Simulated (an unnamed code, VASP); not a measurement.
# Ba2TaBiO6: VASP beside the unnamed code

Wanted: the spread between two codes on one cell, functional and k mesh. The cell is taken from a series of runs on this material, whose earlier steps may have relaxed, scaled, displaced or heated it; both programs get it as it stands.

Program: the unnamed code. Level of theory: plane waves, with VASP 6.6.1 beside it; G0W0 gap at LDA. Results are calculated unless marked as measured.

**1. The starting structure**

It takes space group R-3 (No. 148, trigonal). Conventional cell: a = 6.151 Å, b = 6.151 Å, c = 14.869 Å, α = 90.00°, β = 90.00°, γ = 120.00°. Nearest to Ba lie 12 O at 2.76 to 3.40 Å. Nearest to Ta lie 6 O at 2.01 Å. Nearest to Bi lie 6 O at 2.36 Å. Nearest to O lie 1 Ta at 2.01 Å and 1 Bi at 2.36 Å and 4 Ba at 2.76 to 3.40 Å. Farther neighbours and most contacts between anions are not listed.

**2. VASP: G0W0 gap, LDA**

Quasiparticle shifts depend on high empty states and on the cores, so they are the hardest test of two PAW sets.

Lines of VASP's logs that name or quote its potential files are left out.

The run reads the wave functions of an earlier VASP run, which isn't shown here.

The input, INCAR:

```
SYSTEM = Ba2TaBiO6
PREC = Accurate
ENCUT = 440
ISMEAR = 0
SIGMA = 0.01
LREAL = .FALSE.
GGA = CA
NBANDS = 178
LASPH = .TRUE.
ALGO = EVGW0
NELMGW = 1
ENCUTGW = 141.5
NOMEGA = 64
PRECFOCK = Fast
NBANDSGW = 51
LWAVE = .FALSE.
LCHARG = .FALSE.
```

The input, POSCAR:

```
Ba2TaBiO6
1.0
    3.0756268342      1.7757139807      4.9562231058
   -3.0756268342      1.7757139807      4.9562231058
    0.0000000000     -3.5514279614      4.9562231058
Ba Ta Bi O
2 1 1 6
Direct
    0.7488160000      0.7488160000      0.7488160000
    0.2511840000      0.2511840000      0.2511840000
    0.5000000000      0.5000000000      0.5000000000
    0.0000000000      0.0000000000      0.0000000000
    0.7255100000      0.2188560000      0.3220350000
    0.2188560000      0.3220350000      0.7255100000
    0.3220350000      0.7255100000      0.2188560000
    0.2744900000      0.7811440000      0.6779650000
    0.6779650000      0.2744900000      0.7811440000
    0.7811440000      0.6779650000      0.2744900000
```

The input, KPOINTS:

```
Automatic mesh
0
Gamma
2 2 2
0 0 0
```

The projector-augmented-wave data sets are Ba_sv_GW, Ta_sv_GW, Bi_d_GW and O_GW (LDA family, release 64).

Launch:

```console
$ export OMP_NUM_THREADS=4
$ mpirun -np 1 vasp_std
```

Numbers of over 12 decimals in the logs are rounded to 6 here.

Log:

```text
[banner, memory and clock lines left out]
running    1 mpi-ranks, on    1 nodes
 distrk:  each k-point on    1 cores,    1 groups
 distr:  one band on    1 cores,    1 groups
 Offloading initialized ...    1 GPUs detected
 POSCAR found type information on POSCAR BaTaBiO
 POSCAR found :  4 types and      10 ions
|                                                                             |
|           W    W    AA    RRRRR   N    N  II  N    N   GGGG   !!!           |
|           W    W   A  A   R    R  NN   N  II  NN   N  G    G  !!!           |
|           W    W  A    A  R    R  N N  N  II  N N  N  G       !!!           |
|           W WW W  AAAAAA  RRRRR   N  N N  II  N  N N  G  GGG   !            |
|           WW  WW  A    A  R   R   N   NN  II  N   NN  G    G                |
|           W    W  A    A  R    R  N    N  II  N    N   GGGG   !!!           |
|                                                                             |
|     The default for ENCUTGWSOFT is different in this version of VASP.       |
|     please manually set ENCUTGWSOFT =141.5 in the INCAR file.               |
|                                                                             |

 LDA part: xc-table for (Slater(with rela. corr.)+CA(PZ))
 , standard interpolation
 found WAVECAR, reading the header
 POSCAR, INCAR and KPOINTS ok, starting setup
 FFT: planning ... GRIDC
 FFT: planning ... GRID_SOFT
 FFT: planning ... GRID
 reading WAVECAR
 the WAVECAR file was read successfully
 initial charge from wavefunction

 The Fermi energy was updated, please check that it is located mid-gap
 values below the HOMO (VB) or above the LUMO (CB) will cause erroneous energies
 E-fermi :   5.7997

 calculate exact exchange contribution
 the WAVEDER file was read successfully
|                                                                             |
|           W    W    AA    RRRRR   N    N  II  N    N   GGGG   !!!           |
|           W    W   A  A   R    R  NN   N  II  NN   N  G    G  !!!           |
|           W    W  A    A  R    R  N N  N  II  N N  N  G       !!!           |
|           W WW W  AAAAAA  RRRRR   N  N N  II  N  N N  G  GGG   !            |
|           WW  WW  A    A  R   R   N   NN  II  N   NN  G    G                |
|           W    W  A    A  R    R  N    N  II  N    N   GGGG   !!!           |
|                                                                             |
|     Automatic setting of frequency mesh for GW failed. Frequency mesh       |
|     properly not suitable for determining QP energies. Consider             |
|     increasing number of kpoints.                                           |
|                                                                             |

energies w=
    0.000    0.000    1.581    0.000    3.160    0.000    4.732    0.000
    6.294    0.000    7.846    0.000    9.382    0.000   10.904    0.000
   12.407    0.000   13.893    0.000   15.359    0.000   16.806    0.000
   18.235    0.000   19.645    0.000   21.037    0.000   22.414    0.000
   23.775    0.000   25.123    0.000   26.459    0.000   27.786    0.000
   29.106    0.000   30.420    0.000   31.731    0.000   33.042    0.000
   34.355    0.000   35.673    0.000   36.999    0.000   38.336    0.000
   39.688    0.000   41.057    0.000   42.448    0.000   43.864    0.000
   45.311    0.000   46.792    0.000   48.313    0.000   49.879    0.000
   51.496    0.000   53.173    0.000   54.916    0.000   56.733    0.000
   58.635    0.000   60.634    0.000   62.741    0.000   64.971    0.000
   67.341    0.000   69.871    0.000   72.584    0.000   75.506    0.000
   78.670    0.000   82.115    0.000   85.886    0.000   90.040    0.000
   94.646    0.000   99.791    0.000  105.582    0.000  112.157    0.000
  119.697    0.000  128.435    0.000  138.688    0.000  150.892    0.000
  165.663    0.000  183.903    0.000  206.982    0.000  237.097    0.000
 responsefunction array rank=     632
 LDA part: xc-table for (Slater(with rela. corr.)+CA(PZ))
 , standard interpolation

 allocating  64 responsefunctions rank=   632
 shmem allocating  64 responsefunctions rank=   632
 response function shared by NCSHMEM nodes    1
 Doing            64  frequencies on each core in blocks of            64
NQ=   1    0.0000    0.0000    0.0000,
|.........|.........|.........|.........|.........|.........|.........|.........
 performed        165000 updates of chi_q(r,r)
 total number of BLAS operations        491.06 Gflops
NQ=   2    0.5000    0.0000    0.0000,
|.........|.........|.........|.........|.........|.........|.........|.........
 performed        403000 updates of chi_q(r,r)
 total number of BLAS operations       1228.08 Gflops
NQ=   3    0.5000    0.5000    0.0000,
|.........|.........|.........|.........|.........|.........|.........|.........
 performed        641000 updates of chi_q(r,r)
 total number of BLAS operations       1988.99 Gflops
NQ=   4    0.5000    0.5000    0.5000,
|.........|.........|.........|.........|.........|.........|.........|.........
 performed        806000 updates of chi_q(r,r)
 total number of BLAS operations       2491.41 Gflops
 resolving degeneracies of screened two electron integrals

 calculate QP shifts <psi_nk| G(iteration)W_0 |psi_nk>: iteration 1
 entering main loop
```

Hardware: 1 × NVIDIA H100 80GB HBM3 (shared with other runs) with 1 MPI rank × 4 threads of AMD EPYC 7R13 (Zen 3), shared host.

OUTCAR, selected parts (step 2):

```text
ion  position               nearest neighbor table
   1  0.749  0.749  0.749-
   2  0.251  0.251  0.251-
   3  0.500  0.500  0.500-   5 2.01   8 2.01   7 2.01   9 2.01   6 2.01  10 2.01
   4  0.000  0.000  0.000-   7 2.36   9 2.36   8 2.36   5 2.36   6 2.36  10 2.36
   5  0.726  0.219  0.322-   3 2.01   4 2.36
   6  0.219  0.322  0.726-   3 2.01   4 2.36
   7  0.322  0.726  0.219-   3 2.01   4 2.36
   8  0.274  0.781  0.678-   3 2.01   4 2.36
   9  0.678  0.274  0.781-   3 2.01   4 2.36
  10  0.781  0.678  0.274-   3 2.01   4 2.36

  LATTYP: Found a trigonal (rhomboedric) cell.
 ALAT       =     6.0972771004
 COS(alpha) =     0.4911082467

 Subroutine GETGRP returns: Found  6 space group operations
 (whereof  6 operations were pure point group operations)

The static configuration has the point symmetry S_6 .

 Found      4 irreducible k-points:

   k-points           NKPTS =      4   k-points in BZ     NKDIM =      8   number of bands    NBANDS=    178

   dimension x,y,z NGX =    42 NGY =   42 NGZ =   42
   dimension x,y,z NGXF=    84 NGYF=   84 NGZF=   84

   ENCUT  =  440.0 eV  32.34 Ry    5.69 a.u.  10.43 10.43 10.43*2*pi/ulx,y,z

   NELECT =      86.0000    total number of electrons

  energy-cutoff  :      440.00
  volume of cell :      162.41
      direct lattice vectors                 reciprocal lattice vectors
     3.075626834  1.775713981  4.956223106     0.162568487  0.093858960  0.067255514
    -3.075626834  1.775713981  4.956223106    -0.162568487  0.093858960  0.067255514
     0.000000000 -3.551427961  4.956223106     0.000000000 -0.187717919  0.067255514

 k-points in reciprocal lattice and weights: Automatic mesh
   0.00000000  0.00000000  0.00000000       0.125
   0.50000000  0.00000000  0.00000000       0.375
   0.50000000  0.50000000  0.00000000       0.375
   0.50000000  0.50000000  0.50000000       0.125

 E-fermi :   5.7997

 QP shifts <psi_nk| G(iteration)W_0 |psi_nk>: iteration 1
 for sc-GW calculations column KS-energies equals QP-energies in previous step
 and V_xc(KS)=  KS-energies - (<T + V_ion + V_H > + <T+V_H+V_ion>^1  + <V_x>^1)
 k-point   1 :       0.0000    0.0000    0.0000
  band No.  KS-energies  QP-energies   sigma(KS)   V_xc(KS)     V^pw_x(r,r')   Z            occupation Imag(sigma)
    ...
     40       3.0842       2.8959     -19.3192     -19.0716     -24.0813       0.7602       2.0000       0.7599
     41       3.3393       3.1608     -19.0281     -18.7925     -23.7623       0.7578       2.0000       0.7545
     42       3.3393       3.1608     -19.0281     -18.7925     -23.7623       0.7578       2.0000       0.7545
     43       3.7479       3.7244     -19.1800     -19.1494     -23.4092       0.7642       2.0000       0.6706
     44       7.6753       9.2385     -11.0896     -12.9869      -8.2648       0.8238       0.0000      -0.4169
     45       7.8249       9.7040     -12.7658     -15.0982      -9.2768       0.8056       0.0000      -0.5435
     46       7.8801       9.7737     -12.7206     -15.0678      -9.2106       0.8068       0.0000      -0.5465
     47       7.8801       9.7737     -12.7206     -15.0678      -9.2106       0.8068       0.0000      -0.5465
    ...

 k-point   2 :       0.5000    0.0000    0.0000
  band No.  KS-energies  QP-energies   sigma(KS)   V_xc(KS)     V^pw_x(r,r')   Z            occupation Imag(sigma)
    ...
     40       3.1043       2.8904     -18.8267     -18.5452     -23.5793       0.7596       2.0000       0.7723
     41       3.1270       2.9471     -19.4612     -19.2253     -24.1691       0.7625       2.0000       0.7399
     42       3.2706       3.0906     -19.0094     -18.7722     -23.7345       0.7585       2.0000       0.7580
     43       4.5358       4.7041     -19.5491     -19.7646     -23.0827       0.7813       2.0000       0.5332
     44       7.0377       8.7541     -11.9151     -14.0117      -8.7902       0.8187       0.0000      -0.4518
     45       7.3979       9.1644     -12.1078     -14.2712      -8.8911       0.8165       0.0000      -0.4739
     46       7.9444       9.7391     -12.4146     -14.6248      -9.2470       0.8120       0.0000      -0.4894
     47       8.3185      10.2197     -13.0464     -15.3941      -9.8807       0.8098       0.0000      -0.5085
    ...

 k-point   3 :       0.5000    0.5000    0.0000
  band No.  KS-energies  QP-energies   sigma(KS)   V_xc(KS)     V^pw_x(r,r')   Z            occupation Imag(sigma)
    ...
     40       2.7996       2.5471     -18.7502     -18.4190     -23.4610       0.7624       2.0000       0.7806
     41       2.8521       2.5821     -18.4350     -18.0804     -23.1453       0.7613       2.0000       0.7839
     42       2.8884       2.6275     -18.5105     -18.1681     -23.2103       0.7621       2.0000       0.7795
     43       3.6260       3.5202     -19.3457     -19.2064     -23.9190       0.7593       2.0000       0.7172
     44       7.6805       9.5786     -12.0250     -14.3625      -8.2624       0.8120       0.0000      -0.5632
     45       8.5275      10.5965     -14.2483     -16.8531     -10.7137       0.7943       0.0000      -0.6058
     46       8.5704      10.6597     -14.5237     -17.1628     -10.9694       0.7917       0.0000      -0.6187
     47       8.8547      10.6361     -12.6947     -14.8858      -9.9743       0.8130       0.0000      -0.4577
    ...

 k-point   4 :       0.5000    0.5000    0.5000
  band No.  KS-energies  QP-energies   sigma(KS)   V_xc(KS)     V^pw_x(r,r')   Z            occupation Imag(sigma)
    ...
     40       2.9641       2.7780     -19.4166     -19.1729     -24.1052       0.7635       2.0000       0.7420
     41       2.9641       2.7780     -19.4166     -19.1729     -24.1052       0.7635       2.0000       0.7420
     42       2.9775       2.7498     -18.8083     -18.5085     -23.6106       0.7592       2.0000       0.7875
     43       4.5618       4.7352     -19.5681     -19.7902     -23.1061       0.7809       2.0000       0.5338
     44       7.1641       8.8832     -11.9072     -14.0071      -8.7371       0.8187       0.0000      -0.4614
     45       7.6330       9.4049     -12.2790     -14.4484      -9.1535       0.8168       0.0000      -0.4693
     46       7.6330       9.4049     -12.2790     -14.4484      -9.1535       0.8168       0.0000      -0.4693
     47       8.5824      10.5301     -12.8247     -15.2319      -9.4586       0.8091       0.0000      -0.5433
    ...
```

**Going back to the frequency grid**

Before these numbers are used, one warning in the log of VASP's run of step 2 needs an answer:

```text
 -----------------------------------------------------------------------------
|                                                                             |
|           W    W    AA    RRRRR   N    N  II  N    N   GGGG   !!!           |
|           W    W   A  A   R    R  NN   N  II  NN   N  G    G  !!!           |
|           W    W  A    A  R    R  N N  N  II  N N  N  G       !!!           |
|           W WW W  AAAAAA  RRRRR   N  N N  II  N  N N  G  GGG   !            |
|           WW  WW  A    A  R   R   N   NN  II  N   NN  G    G                |
|           W    W  A    A  R    R  N    N  II  N    N   GGGG   !!!           |
|                                                                             |
|     Automatic setting of frequency mesh for GW failed. Frequency mesh       |
|     properly not suitable for determining QP energies. Consider             |
|     increasing number of kpoints.                                           |
|                                                                             |
 -----------------------------------------------------------------------------
```

With NOMEGA = 64 and the range left to VASP, the grid reaches 237 eV, and near 10 eV its points lie 1.52 eV apart. Its first step, 1.58 eV, is too large beside a starting gap of 2.48 eV. The warning suggests more k points, but the grid itself can be refined on the same mesh. A coarse grid also brings a wide broadening, because the default CSHIFT goes as OMEGAMAX/NOMEGA, and that shifts the quasiparticle levels.

The rerun takes more frequencies, sets the end of the grid's dense part (OMEGAMAX), and fixes CSHIFT so that grid and broadening can be tested one at a time. After a fresh ground state and empty bands, the GW step runs with these changes:

```diff
-NBANDS = 178
+NBANDS = 180
-NOMEGA = 64
+NOMEGA = 384
+MAXMEM = 1400
+OMEGAMAX = 30
+CSHIFT = 0.2
```

MAXMEM only caps each rank's memory. NBANDS is rounded up to a multiple of the ranks. Started by `mpirun -np 30 vasp_std`, it gives these band edges in OUTCAR:

```text
 k-point   4 :       0.5000    0.5000    0.5000
  band No.  KS-energies  QP-energies   sigma(KS)   V_xc(KS)     V^pw_x(r,r')   Z            occupation Imag(sigma)
    ...
     43       4.5619       4.9564     -19.2614     -19.7896     -23.1060       0.7470       2.0000       0.0482
    ...
 k-point   2 :       0.5000    0.0000    0.0000
  band No.  KS-energies  QP-energies   sigma(KS)   V_xc(KS)     V^pw_x(r,r')   Z            occupation Imag(sigma)
    ...
     44       7.0377       8.4496     -12.2114     -14.0119      -8.7903       0.7842       0.0000      -0.0388
```

One finer run alone wouldn't show convergence, so it is part of a series:

| run | NOMEGA | OMEGAMAX (eV) | CSHIFT (eV) | spacing near 10 eV (eV) | grid warning | gap (eV) |
| --- | --- | --- | --- | --- | --- | --- |
| first run | 64 | default | default | 1.52 | yes | 4.019 |
| the same again | 64 | default | default | 1.52 | yes | 4.019 |
| test | 192 | 30 | 0.4 | 0.30 | no | 3.510 |
| test | 192 | 30 | 0.2 | 0.30 | no | 3.497 |
| rerun | 384 | 30 | 0.2 | 0.15 | no | 3.493 |

Doubling the grid from 192 to 384 points moves the gap by 4 meV, and the warning is gone. Halving the broadening from 0.4 to 0.2 eV moves it by 14 meV. That leaves about 0.02 eV of doubt from the frequency integration. Differences are taken before rounding. The first run was on 1 × NVIDIA H100 80GB HBM3 (shared with other runs) with 1 MPI rank × 4 threads of AMD EPYC 7R13 (Zen 3), shared host. The new runs used another build of VASP 6.6.1, on 30 MPI ranks of AMD EPYC (Zen 3) in a virtual machine, shared host.

The quasiparticle gap on this mesh is 3.49 eV, not 4.02 eV: the first grid put it 0.53 eV (15 %) too high. The smallest direct gap goes from 4.05 to 3.52 eV. Any other number that rests on VASP's first quasiparticle levels is still that of the coarse grid. The reruns keep the bands, response cutoff and k mesh of the first, so they say nothing about convergence in those.

(Continued in part 2 of 2.)

[Lines on the potential files, build, host, timing and source positions are cut from VASP's logs without a mark.]

[Logs are printed without paths, hosts, clocks, repeated set-up lines and the standing remarks that a program may print on its own settings, such as how far it seeks lower states.]

[Hosts, paths, dates, database ids (printed as entryN), source tags and the programs' standing remarks are cut or masked in the printed files.]
